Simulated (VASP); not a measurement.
A run of VASP 6.6.1 is set up as follows.

The input INCAR:

```
PREC = Accurate
ENCUT = 600
EDIFF = 1E-6
ISMEAR = 0
SIGMA = 0.1
LREAL = False
LASPH = True
NELM = 60
ALGO = Normal
ISIF = 3
LWAVE = False
LCHARG = False
GGA = PE
IBRION = 2
NSW = 90
EDIFFG = -0.04
```

File KPOINTS:

```
Automatic mesh
0
Gamma
  6 6 2
```

File POSCAR:

```
SiGe3
1.0
    2.9559021900      0.0000000000      0.0000000000
    0.0000000000      2.9559021900      0.0000000000
    0.0000000000      0.0000000000      8.3605539500
Si Ge
1 3
Direct
    0.0000000000      0.0000000000      0.5000000000
    0.0000000000      0.0000000000      0.0000000000
    0.5000000000      0.5000000000      0.2500000000
    0.5000000000      0.5000000000      0.7500000000
```

Potentials or basis: VASP PAW PBE potentials, release 64 (Si, Ge_d).

Launch:

```sh
$ cat potpaw_PBE.64/Si/POTCAR potpaw_PBE.64/Ge_d/POTCAR > POTCAR
$ mpirun -np 1 vasp_std > vasp.out
```

(1) Predict the relaxed cell.

(2) Estimate the relaxed volume.

(3) What does it give for the space group after relaxing (to 0.05 Å)?

Results:

(1) a = 2.932 Å, b = 2.932 Å, c = 8.664 Å, α = 90.00°, β = 90.00°, γ = 90.00°.

(2) 18.62 Å³/atom.

(3) P4/mmm (No. 123).

Caveat: the k points lie up to 0.36 Å⁻¹ apart in the final cell.

The PBE cell relaxation behind this (4 atoms in its input) took 2.5 min of wall time on one MPI rank of Intel Xeon 6975P-C (Granite Rapids). The host was shared with other jobs, which can slow a run.

Checking the settings:

There is a warning in the output of the VASP run above:

```
Your highest band is occupied at some k-points! Unless you are
performing a calculation for an insulator or semiconductor, without
unoccupied bands, you have included TOO FEW BANDS!! Please increase
the parameter NBANDS in file INCAR to ensure that the highest band
is unoccupied at all k-points. It is always recommended to include
a few unoccupied bands to accelerate the convergence of
molecular-dynamics runs (even for insulators or semiconductors),
since the presence of unoccupied bands improves wavefunction
prediction and helps to suppress 'band-crossings'.
```

With 27 bands the highest one wasn't always empty. A run without an empty band can't tell whether further states should be occupied, and if they should, its results are off.

So the calculation was run again with this line in the INCAR, all else as before:

```
NBANDS = 38
```

The warning no longer appears.

|  | first run | second run |
| --- | --- | --- |
| relaxed volume per atom (Å³) | 18.62 | 18.74 |
| relaxed length of the first cell vector (Å) | 2.932 | 2.948 |
| relaxed length of the third cell vector (Å) | 8.664 | 8.622 |

The relaxed cell differs a little between the runs, which may also reflect where each relaxation stopped.

Both runs used VASP 6.6.1, the later one in a build with local bug fixes that don't change this comparison. The second took 206 s on one core of an Intel Xeon 6975P-C, on a shared host.
